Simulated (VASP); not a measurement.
# NdSbTe: magnetic moments, functional by functional, part 2 of 2

How much do the magnetic moments of NdSbTe depend on the functional? The starting structure is a computed structure from the Materials Project. The reference starts from antiferromagnetic moments, in one pattern that fits into this cell.

VASP 6.6.1.

Results so far: PBEsol 3.04 μB on Nd; LDA 3.05 μB on Nd; PBE 3.04 μB on Nd.

## Step 5: Run with r2SCAN

Level of this step: r2SCAN, spin-polarised from an antiferromagnetic start; plane waves and PAW (Nd, Te, Sb) (VASP).

r2SCAN adds the kinetic-energy density, costs more than a GGA and is run with LASPH.

The input, INCAR:

```
SYSTEM = NdSbTe
PREC = Accurate
ENCUT = 410
EDIFF = 1E-06
NELM = 150
ISMEAR = 1
SIGMA = 0.15
LREAL = .FALSE.
ALGO = Normal
METAGGA = R2SCAN
LASPH = .TRUE.
NBANDS = 34
ISPIN = 2
MAGMOM = 3 -3 0 0 0 0
LMAXMIX = 6
AMIX = 0.2
BMIX = 1E-04
AMIX_MAG = 0.8
BMIX_MAG = 1E-04
LORBIT = 11
LWAVE = .FALSE.
LCHARG = .FALSE.
KPAR = 4
```

The input, POSCAR:

```
NdSbTe
1.0
    4.3425607900      0.0000000000      0.0000000000
    0.0000000000      4.3425607900      0.0000000000
    0.0000000000      0.0000000000      9.5987662200
Nd Te Sb
2 2 2
Direct
    0.5000000000      0.0000000000      0.2747212500
    0.0000000000      0.5000000000      0.7252787500
    0.5000000000      0.0000000000      0.6246897300
    0.0000000000      0.5000000000      0.3753102700
    0.5000000000      0.5000000000      0.0000000000
    0.0000000000      0.0000000000      0.0000000000
```

The input, KPOINTS:

```
Automatic mesh
0
Gamma
8 8 4
0 0 0
```

Potentials, in the order of the species: Nd, Te and Sb (PBE family, release 64).

The run is started by

```bash
> mpirun -np 4 vasp_std
```

What it wrote:

```text
[banner, memory and clock lines left out]
running    4 mpi-ranks, on    1 nodes
[...]
[... a notice as in an earlier step ...]

 LDA part: xc-table for (None), standard interpolation
 POSCAR, INCAR and KPOINTS ok, starting setup
[...]
entering main loop
       N       E                     dE             d eps       ncg     rms          rms(c)
DAV:   1     0.406125161660E+03    0.40613E+03   -0.15050E+04  6368   0.220E+03
DAV:   2    -0.607924353440E+02   -0.46692E+03   -0.45376E+03  8026   0.424E+02
DAV:   3    -0.168734228203E+03   -0.10794E+03   -0.10265E+03 10892   0.243E+02
DAV:   4    -0.182066636084E+03   -0.13332E+02   -0.12811E+02 11494   0.101E+02
[...]
DAV:  61    -0.176680872378E+03    0.13684E-05   -0.24220E-06  5944   0.353E-02    0.403E-02
DAV:  62    -0.176680870879E+03    0.14990E-05   -0.50936E-06  6776   0.464E-02    0.341E-02
DAV:  63    -0.176680870376E+03    0.50396E-06   -0.48248E-06  6692   0.306E-02
   1 F= -.17668087E+03 E0= -.17668168E+03  d E =0.241898E-02  mag=     0.0000
```

It took 18 min on 4 MPI ranks of Intel Xeon Platinum 8488C (Sapphire Rapids), shared host; peak memory 2.1 GiB.

Parts of OUTCAR (step 5):

```text
  Total       -0.0252532     -0.0252532     -0.5628846      0.0000000      0.0000000      0.0000000
  in kB       -0.2235217     -0.2235217     -4.9822178      0.0000000      0.0000000      0.0000000
  external PRESSURE =      -1.8097537 kB  Pullay stress =       0.0000000 kB

 POSITION                                       TOTAL-FORCE (eV/Angst)
 -----------------------------------------------------------------------------------
      2.17128      0.00000      2.63699         0.000000     -0.000000      0.292366
      0.00000      2.17128      6.96178        -0.000000     -0.000000     -0.292366
      2.17128      0.00000      5.99625        -0.000000     -0.000000      0.163445
      0.00000      2.17128      3.60252        -0.000000     -0.000000     -0.163445
      2.17128      2.17128      0.00000        -0.000000     -0.000000      0.000000
      0.00000      0.00000      0.00000        -0.000000      0.000000      0.000000
 -----------------------------------------------------------------------------------
    total drift:                                0.000000      0.000000      0.000000

  FREE ENERGIE OF THE ION-ELECTRON SYSTEM (eV)
  ---------------------------------------------------
  free  energy   TOTEN  =      -176.6808703755 eV

  energy  without entropy=     -176.6832893572  energy(sigma->0) =     -176.68167670

 magnetization (x)
# of ion       s       p       d       f       tot
--------------------------------------------------
    1       -0.023  -0.246   0.055   3.028   2.813
    2        0.023   0.246  -0.055  -3.028  -2.813
    3        0.002   0.037  -0.001   0.000   0.038
    4       -0.002  -0.037   0.001   0.000  -0.038
    5        0.000   0.000   0.000   0.000   0.000
    6        0.000   0.000   0.000   0.000   0.000
--------------------------------------------------
tot          0.000   0.000  -0.000   0.000   0.000

[... 2 parts as in an earlier step ...]

[... 1 further part left out ...]
[key lines of the parts left out:]
E-fermi :   6.0865
```

r2SCAN: the moments inside the Nd spheres have a mean size of 2.81 μB, and the cell carries 0.00 μB, with a gap of 0.04 eV on the mesh.

## Step 6: Run with PBEsol + spin-orbit coupling

Spin-orbit coupling is switched on in this step. This run uses a 6×6×4 mesh.

INCAR, as its differences from that of step 5:

```diff
@@ -9,7 +9,11 @@
 ALGO = Normal
-METAGGA = R2SCAN
+GGA = PS
+LNONCOLLINEAR = .TRUE.
+MAGMOM = 0 0 3 0 0 -3 0 0 0 0 0 0 0 0 0 0 0 0
+NBANDS = 62
+GGA_COMPAT = .FALSE.
 LASPH = .TRUE.
-NBANDS = 34
-ISPIN = 2
-MAGMOM = 3 -3 0 0 0 0
+LSORBIT = .TRUE.
+LORBMOM = .TRUE.
+ISYM = -1
 LMAXMIX = 6
```

POSCAR is that of step 5.

The input, KPOINTS:

```
Automatic mesh
0
Gamma
6 6 4
0 0 0
```

The run is started by

```bash
> mpirun -np 4 vasp_ncl
```

What it wrote:

```text
[banner, memory and clock lines left out]
running    4 mpi-ranks, on    1 nodes
[...]
[... a notice as in an earlier step ...]

 LDA part: xc-table for (Slater+PW92), standard interpolation
 POSCAR, INCAR and KPOINTS ok, starting setup
[...]
entering main loop
       N       E                     dE             d eps       ncg     rms          rms(c)
DAV:   1     0.598127857925E+03    0.59813E+03   -0.13946E+04 19126   0.238E+03
DAV:   2     0.147460205879E+03   -0.45067E+03   -0.43527E+03 23800   0.488E+02
DAV:   3     0.561850278692E+01   -0.14184E+03   -0.13629E+03 32336   0.365E+02
DAV:   4    -0.257734897385E+02   -0.31392E+02   -0.29081E+02 34676   0.221E+02
[...]
DAV:  38    -0.377632761210E+02   -0.27166E-02   -0.27677E-03 34972   0.385E-01    0.673E+00
DAV:  39    -0.377576261367E+02    0.56500E-02   -0.22368E-02 32592   0.118E+00    0.630E+00
DAV:  40    -0.377576652343E+02   -0.39098E-04   -0.13149E-02 35530   0.111E+00    0.593E+00
 hard stop encountered!  aborting job ...
|                                                                             |
|           W    W    AA    RRRRR   N    N  II  N    N   GGGG   !!!           |
|           W    W   A  A   R    R  NN   N  II  NN   N  G    G  !!!           |
|           W    W  A    A  R    R  N N  N  II  N N  N  G       !!!           |
|           W WW W  AAAAAA  RRRRR   N  N N  II  N  N N  G  GGG   !            |
|           WW  WW  A    A  R   R   N   NN  II  N   NN  G    G                |
|           W    W  A    A  R    R  N    N  II  N    N   GGGG   !!!           |
|                                                                             |
|     The electronic self-consistency was not achieved in the given           |
|     number of steps (NELM). The forces and other quantities evaluated       |
|     might not be reliable so examine the results carefully. If you find     |
|     spurious results, we suggest increasing NELM, if you were close to      |
|     convergence or switching to a different ALGO or adjusting the           |
|     density mixing parameters otherwise.                                    |
|                                                                             |

 soft stop encountered!  aborting job ...
   1 F= -.37757665E+02 E0= -.37754952E+02  d E =-.814073E-02  mag=     0.0562    -0.0718     0.0803
 deleting file STOPCAR
```

Elapsed: 31 min, on 4 MPI ranks; peak memory 6.8 GiB.

The run was stopped at its time limit.

## Step 7: Run with PBEsol from a ferromagnetic start

The input, INCAR:

```
SYSTEM = NdSbTe
PREC = Accurate
ENCUT = 410
EDIFF = 1E-06
NELM = 150
ISMEAR = 1
SIGMA = 0.15
LREAL = .FALSE.
ALGO = Normal
GGA = PS
NBANDS = 34
ISPIN = 2
MAGMOM = 3 3 0 0 0 0
LMAXMIX = 6
AMIX = 0.2
BMIX = 1E-04
AMIX_MAG = 0.8
BMIX_MAG = 1E-04
LORBIT = 11
LWAVE = .FALSE.
LCHARG = .FALSE.
KPAR = 4
```

POSCAR is that of step 6.

The input, KPOINTS:

```
Automatic mesh
0
Gamma
8 8 4
0 0 0
```

The run is started by

```bash
> mpirun -np 4 vasp_std
```

What it wrote:

```text
[... set-up lines as in an earlier step ...]
 entering main loop
       N       E                     dE             d eps       ncg     rms          rms(c)
DAV:   1     0.525456116992E+03    0.52546E+03   -0.14706E+04  6368   0.219E+03
DAV:   2     0.781204653806E+02   -0.44734E+03   -0.43489E+03  8050   0.400E+02
DAV:   3    -0.228026538781E+02   -0.10092E+03   -0.94735E+02 10984   0.234E+02
DAV:   4    -0.344213410158E+02   -0.11619E+02   -0.11094E+02 11274   0.898E+01
[...]
DAV:  54    -0.364216436508E+02    0.13139E-05    0.12684E-05  3666   0.226E-03    0.352E-03
DAV:  55    -0.364216425344E+02    0.11164E-05    0.11063E-05  3632   0.179E-03    0.361E-03
DAV:  56    -0.364216415736E+02    0.96084E-06    0.95953E-06  3666   0.174E-03
 -----------------------------------------------------------------------------
|                                                                             |
|               ----> ADVICE to this user running VASP <----                  |
|                                                                             |
|     Your highest band is occupied at some k-points! Unless you are          |
|     performing a calculation for an insulator or semiconductor, without     |
|     unoccupied bands, you have included TOO FEW BANDS!! Please increase     |
|     the parameter NBANDS in file INCAR to ensure that the highest band      |
|     is unoccupied at all k-points. It is always recommended to include      |
|     a few unoccupied bands to accelerate the convergence of                 |
|     molecular-dynamics runs (even for insulators or semiconductors),        |
|     since the presence of unoccupied bands improves wavefunction            |
|     prediction and helps to suppress 'band-crossings'.                      |
|                                                                             |
 -----------------------------------------------------------------------------

   1 F= -.36421642E+02 E0= -.36442707E+02  d E =0.631972E-01  mag=     6.1419
```

The job ended after 4.1 min (4 MPI ranks; peak memory 2.1 GiB).

From OUTCAR (step 7):

```text
  Total       -3.2573843     -3.2573843     -4.4180145      0.0000000      0.0000000      0.0000000
  in kB      -28.8318396    -28.8318396    -39.1048384      0.0000000      0.0000000      0.0000000
  external PRESSURE =     -32.2561726 kB  Pullay stress =       0.0000000 kB

 POSITION                                       TOTAL-FORCE (eV/Angst)
 -----------------------------------------------------------------------------------
      2.17128      0.00000      2.63699         0.000000     -0.000000      0.170489
      0.00000      2.17128      6.96178         0.000000      0.000000     -0.170489
      2.17128      0.00000      5.99625         0.000000     -0.000000      0.221178
      0.00000      2.17128      3.60252         0.000000     -0.000000     -0.221178
      2.17128      2.17128      0.00000         0.000000     -0.000000      0.000000
      0.00000      0.00000      0.00000         0.000000     -0.000000      0.000000
 -----------------------------------------------------------------------------------
    total drift:                               -0.000000      0.000000      0.000000

  FREE ENERGIE OF THE ION-ELECTRON SYSTEM (eV)
  ---------------------------------------------------
  free  energy   TOTEN  =       -36.4216415736 eV

  energy  without entropy=      -36.4848387829  energy(sigma->0) =      -36.44270731

 magnetization (x)
# of ion       s       p       d       f       tot
--------------------------------------------------
    1       -0.012  -0.119   0.027   3.099   2.995
    2       -0.012  -0.119   0.027   3.099   2.995
    3       -0.005  -0.087   0.001   0.000  -0.091
    4       -0.005  -0.087   0.001   0.000  -0.091
    5       -0.004  -0.031   0.001   0.000  -0.035
    6       -0.004  -0.031   0.001   0.000  -0.035
--------------------------------------------------
tot         -0.044  -0.474   0.058   6.199   5.739

[... 2 parts as in an earlier step ...]

[... 1 further part left out ...]
[key lines of the parts left out:]
E-fermi :   5.9296
```

The highest band computed is partly filled, so NBANDS is too small and the values aren't used.

## Step 8: The runs compared

```
                              run            ended  mean size of the moment on Nd (μB)  cell (μB)  gap on the mesh (eV)  core minutes
                           PBEsol        converged                                3.04        0.0                  none          11.3
                              LDA        converged                                3.05        0.0                  0.04          11.1
                              PBE        converged                                3.04        0.0                  none          12.7
                           r2SCAN        converged                                2.81        0.0                  0.04          72.3
     PBEsol + spin-orbit coupling  cut off by time                                   -          -                     -         125.0
PBEsol from a ferromagnetic start        converged                                   -          -                     -          16.5
```

Core minutes are wall time times ranks of the run shown, on a shared host.

## Step 9: Outcome

```yaml
mean_size_of_the_moment_on_nd_pbesol: 3.04 μB
mean_size_of_the_moment_on_nd_lda: 3.05 μB
mean_size_of_the_moment_on_nd_pbe: 3.04 μB
mean_size_of_the_moment_on_nd_r2scan: 2.81 μB
```

From the same magnetic start, the Nd moment of NdSbTe lies between 2.81 μB (r2SCAN) and 3.05 μB (LDA). LASPH is on in some of these runs and off in others, which adds a little to the differences. Orbital moments aren't included; in an f shell that isn't half filled they can be large. Experiment finds antiferromagnetic order in this phase at low temperature (arxiv:2210.00163), which need not be an order tried here. Moments are counted inside the PAW spheres, so the part between the atoms is missing from them. The magnetic order was set by hand and not searched for; longer or canted orders weren't tried. No result to use came from PBEsol + spin-orbit coupling and PBEsol from a ferromagnetic start. Further runs on this material are not shown.

## Rerun: too few bands and LASPH was left off

The log of the single point in step 7 has this warning:

```text
 -----------------------------------------------------------------------------
|                                                                             |
|               ----> ADVICE to this user running VASP <----                  |
|                                                                             |
|     Your highest band is occupied at some k-points! Unless you are          |
|     performing a calculation for an insulator or semiconductor, without     |
|     unoccupied bands, you have included TOO FEW BANDS!! Please increase     |
|     the parameter NBANDS in file INCAR to ensure that the highest band      |
|     is unoccupied at all k-points. It is always recommended to include      |
|     a few unoccupied bands to accelerate the convergence of                 |
|     molecular-dynamics runs (even for insulators or semiconductors),        |
|     since the presence of unoccupied bands improves wavefunction            |
|     prediction and helps to suppress 'band-crossings'.                      |
|                                                                             |
 -----------------------------------------------------------------------------
```

With 34 bands, the top one holds electrons at some k points. With no empty band above it, the run can't tell whether further states should hold some too. If they should, the Fermi level and all that follows from it are off.

The input of the same run doesn't set LASPH, which is off by default. Inside the PAW spheres, exchange and correlation then miss part of what the density's non-spherical shape contributes. That usually matters most for d and f shells, such as those of Nd, and VASP doesn't warn of it.

The rerun has more bands and turns LASPH on. Changes to INCAR:

```diff
-NBANDS = 34
+NBANDS = 56
+LASPH = .TRUE.
```

Started by `mpirun -np 4 vasp_std`, it ends with:

```text
DAV:  23    -0.367630250336E+02    0.79275E-05   -0.10174E-05 16200   0.277E-02    0.638E-02
DAV:  24    -0.367630097401E+02    0.15294E-04   -0.12748E-05 12736   0.567E-02    0.157E-02
DAV:  25    -0.367630089872E+02    0.75289E-06   -0.16701E-06  9240   0.154E-02
   1 F= -.36763009E+02 E0= -.36774782E+02  d E =0.353194E-01  mag=     6.1217
```

Before and after:

| run | bands | LASPH | pressure (GPa) | moment of the cell (μB) | largest atomic moment (μB) | largest force (eV/Å) | wall time |
| --- | --- | --- | --- | --- | --- | --- | --- |
| first run | 34 | off | -3.23 | 6.142 | 2.995 | 0.221 | 4.1 min |
| the same again | 34 | off | -3.23 | 6.142 | 2.995 | 0.221 | 4.4 min |
| test | 48 | on | -3.01 | 6.121 | 2.975 | 0.209 | 3.8 min |
| rerun | 56 | on | -3.14 | 6.122 | 2.974 | 0.209 | 4.2 min |

The last two rows agree within 0.13 GPa, 0.001 μB and 0.001 eV/Å, so these results are converged in these settings to about that. The warning on the bands is gone from the rerun's log. The first run was on 4 MPI ranks of Intel Xeon Platinum 8488C (Sapphire Rapids), shared host. The new runs used another build of VASP 6.6.1, on 4 MPI ranks of AMD EPYC (Zen 3) in a virtual machine, shared host.

The largest atomic moment goes from 2.995 to 2.974 μB (-0.7 %) and the largest force goes from 0.221 to 0.209 eV/Å (-5.5 %). Single force components change by up to 0.012 eV/Å. The other numbers above are still those of the first settings.

[Lines on the potential files, build, host, timing and source positions are cut from VASP's logs without a mark.]

[Logs are printed without paths, hosts, clocks, repeated set-up lines and the standing remarks that a program may print on its own settings, such as how far it seeks lower states.]

[Hosts, paths, dates, database ids (printed as entryN), source tags and the programs' standing remarks are cut or masked in the printed files.]
